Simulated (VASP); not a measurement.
Here is a VASP 6.6.1 calculation.

File INCAR:

```
SYSTEM = Ti5B12
ALGO = Normal
EDIFF = 1E-6
ENCUT = 420
GGA = PE
GGA_COMPAT = .FALSE.
ISIF = 2
ISMEAR = -1
LASPH = .TRUE.
LCHARG = .FALSE.
LREAL = .FALSE.
LWAVE = .FALSE.
NBANDS = 62
NELM = 120
PREC = Accurate
SIGMA = 1.0
```

KPOINTS

```
k-points
0
G
  4 4 3
  0 0 0
```

File POSCAR:

```
Ti5B12
1.0
    4.6051018721      2.6587568610      0.0000000000
   -4.6051019202      2.6587567777      0.0000000000
    0.0000000000      0.0000000000      6.7380527600
Ti B
5 12
Direct
    0.0027128778      0.0015840089     -0.0005927361
    0.3360202633      0.6682305401     -0.0005723768
    0.6693758010      0.3348988353     -0.0005637636
    0.0027229887      0.0015894319      0.4994232566
    0.6693769967      0.3348749650      0.4994417053
    0.0037853806      0.6682547391      0.2496673048
    0.3360275060      0.3360098083      0.2496507366
    0.6682753773      0.0004635534      0.2496339141
    0.0038189086      0.3360172143      0.2496386453
    0.3360437383      0.0004673164      0.2496207278
    0.6683033448      0.6682187704      0.2496388302
    0.0037780215      0.6682176952      0.7492560067
    0.3360477064      0.3360055950      0.7491896199
    0.6682821282      0.0004657694      0.7492233582
    0.0038126130      0.3359785624      0.7491980013
    0.3360569739      0.0004613166      0.7491964846
    0.6683170469      0.6682226989      0.7492302241
```

Potentials or basis: VASP PAW PBE potentials, release 64 (Ti_sv, B).

Command:

```sh
$ cat potpaw_PBE.64/Ti_sv/POTCAR potpaw_PBE.64/B/POTCAR > POTCAR
$ mpirun -np 1 vasp_std > vasp.out
```

Task: Estimate the band gap on the k mesh.

Result: Zero (bands 48 and 49 overlap by 0.77 eV).

Task: Estimate the pressure.

Result: -3.9 GPa.

Forces on the atoms (eV/Å):
```
Ti   0.000  0.000  0.001
Ti   0.001  0.001  0.000
Ti   0.000 -0.001  0.000
Ti   0.001 -0.001  0.000
Ti  -0.001  0.000 -0.001
B   -0.011 -0.008  0.000
B    0.015 -0.007  0.001
B    0.000  0.016  0.001
B   -0.001 -0.016  0.002
B   -0.014  0.009  0.003
B    0.010  0.007  0.002
B   -0.011 -0.006 -0.004
B    0.015 -0.008  0.000
B    0.000  0.015 -0.002
B   -0.001 -0.014  0.000
B   -0.014  0.007  0.000
B    0.010  0.007 -0.002
```

Caveat: so wide a smearing shifts energies and pressures.

The PBE single point behind this (17 atoms in its input) took 15 min (wall time) on one MPI rank of Intel Xeon 8259CL. The host was shared with other jobs, which can slow a run.

A closer look at the VASP input:

The output of the VASP run above holds a warning:

```
Your highest band is occupied at some k-points! Unless you are
performing a calculation for an insulator or semiconductor, without
unoccupied bands, you have included TOO FEW BANDS!! Please increase
the parameter NBANDS in file INCAR to ensure that the highest band
is unoccupied at all k-points. It is always recommended to include
a few unoccupied bands to accelerate the convergence of
molecular-dynamics runs (even for insulators or semiconductors),
since the presence of unoccupied bands improves wavefunction
prediction and helps to suppress 'band-crossings'.
```

With 62 bands the highest one wasn't always empty. A run without an empty band can't tell whether further states should be occupied, and if they should, its results are off.

So the calculation was run again with this line in the INCAR, all else as before:

```
NBANDS = 87
```

The warning no longer appears.

|  | first run | second run |
| --- | --- | --- |
| energy per atom, σ → 0 (eV) | -7.7530 | -7.7282 |
| pressure (GPa) | -3.91 | -2.56 |
| largest force on an atom (eV/Å) | 0.017 | 0.007 |

With the change the energy per atom rises by 0.0248 eV and the pressure rises by 1.35 GPa. As far as this setting goes, the second run's values are the better ones. The other settings and the input cell are as before, and weren't tested.

Both runs used VASP 6.6.1, the later one in a build with local bug fixes that don't change this comparison. The second took 293 s on one core of an Intel Xeon Platinum 8259CL, on a shared host.
